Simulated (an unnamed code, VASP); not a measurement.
**One calculation of Te, two programs**

```
Te
1.0
     6.13307    0.00000    0.00000
     0.00000    6.13307    0.00000
     0.00000    0.00000    6.13307
Te
8
Direct
  0.00000 0.00000 0.00000
  0.50000 0.50000 0.50000
  0.25000 0.00000 0.50000
  0.75000 0.00000 0.50000
  0.50000 0.25000 0.00000
  0.50000 0.75000 0.00000
  0.00000 0.50000 0.25000
  0.00000 0.50000 0.75000
```

Alike in both runs: task relaxation of cell and atoms; functional BLYP; k mesh 4 × 4 × 4; occupations fermi-dirac, width 0.1 eV; no spin polarisation.

|  | VASP | unnamed code |
| --- | --- | --- |
| version | VASP 6.6.1 | unnamed code |
| potentials or method | VASP PAW PBE potentials, release 64 (Te), cutoff 600 eV | plane waves (420 eV) with PAW, scalar-relativistic |
| valence electrons in the cell | 48 | 128 |

The unnamed code gave:

```
relaxed volume (Å³/atom)                                        : 33.05
relaxed length of the cell vector where the two differ most in proportion (Å) : 6.418
```

Task: Which values does VASP return?

Result: Relaxed volume (Å³/atom): 33.11; relaxed length of the cell vector where the two differ most in proportion (Å): 6.422.

VASP's potentials were made for PBE, not for BLYP. VASP's potentials hold 48 valence electrons a cell and the unnamed code's 128, so a difference there can come from the potentials and not from the codes.

Spin-orbit coupling is off throughout. Noted on VASP's run: too few bands were computed for a metal, which may touch its energy and stress.

How long it took:

|  | VASP | unnamed code |
| --- | --- | --- |
| wall time | not given | 12 s |
| run on | 1 core | 4 threads |
| processor | Intel Xeon Platinum 8488C (Sapphire Rapids) | Arm Neoverse V1 |
| launch command | `mpirun -np 1 vasp_std > vasp.out` | `dft run input.yaml --threads 4 --pin off --max-ram 8192MiB --backend cpu --events-out ev --progress --plain --runs-dir out` |

Each run was timed once on a host shared with other jobs, which can slow it. The unnamed code's time covers its whole relaxation, of 5 steps. The unnamed code was a development build.

Refining the calculation:

There is a warning in the output of the VASP run above:

```
Your highest band is occupied at some k-points! Unless you are
performing a calculation for an insulator or semiconductor, without
unoccupied bands, you have included TOO FEW BANDS!! Please increase
the parameter NBANDS in file INCAR to ensure that the highest band
is unoccupied at all k-points. It is always recommended to include
a few unoccupied bands to accelerate the convergence of
molecular-dynamics runs (even for insulators or semiconductors),
since the presence of unoccupied bands improves wavefunction
prediction and helps to suppress 'band-crossings'.
```

With 29 bands the highest one wasn't always empty. A run without an empty band can't tell whether further states should be occupied, and if they should, its results are off.

So the calculation was run again with this line in the INCAR, all else as before:

```
NBANDS = 41
```

The warning no longer appears.

|  | first run | second run |
| --- | --- | --- |
| energy per atom, σ → 0 (eV) | -1.9307 | -1.9331 |
| relaxed volume per atom (Å³) | 33.11 | 33.08 |
| relaxed length of the first cell vector (Å) | 6.422 | 6.420 |

With the change the energy per atom falls by 0.0024 eV. As far as this setting goes, the second run's values are the better ones. But the second run ends far from its input cell, whose plane waves it kept, so it should be relaxed again from there. The other settings and the input cell are as before, and weren't tested.

Both runs used VASP 6.6.1, the later one in a build with local bug fixes that don't change this comparison.
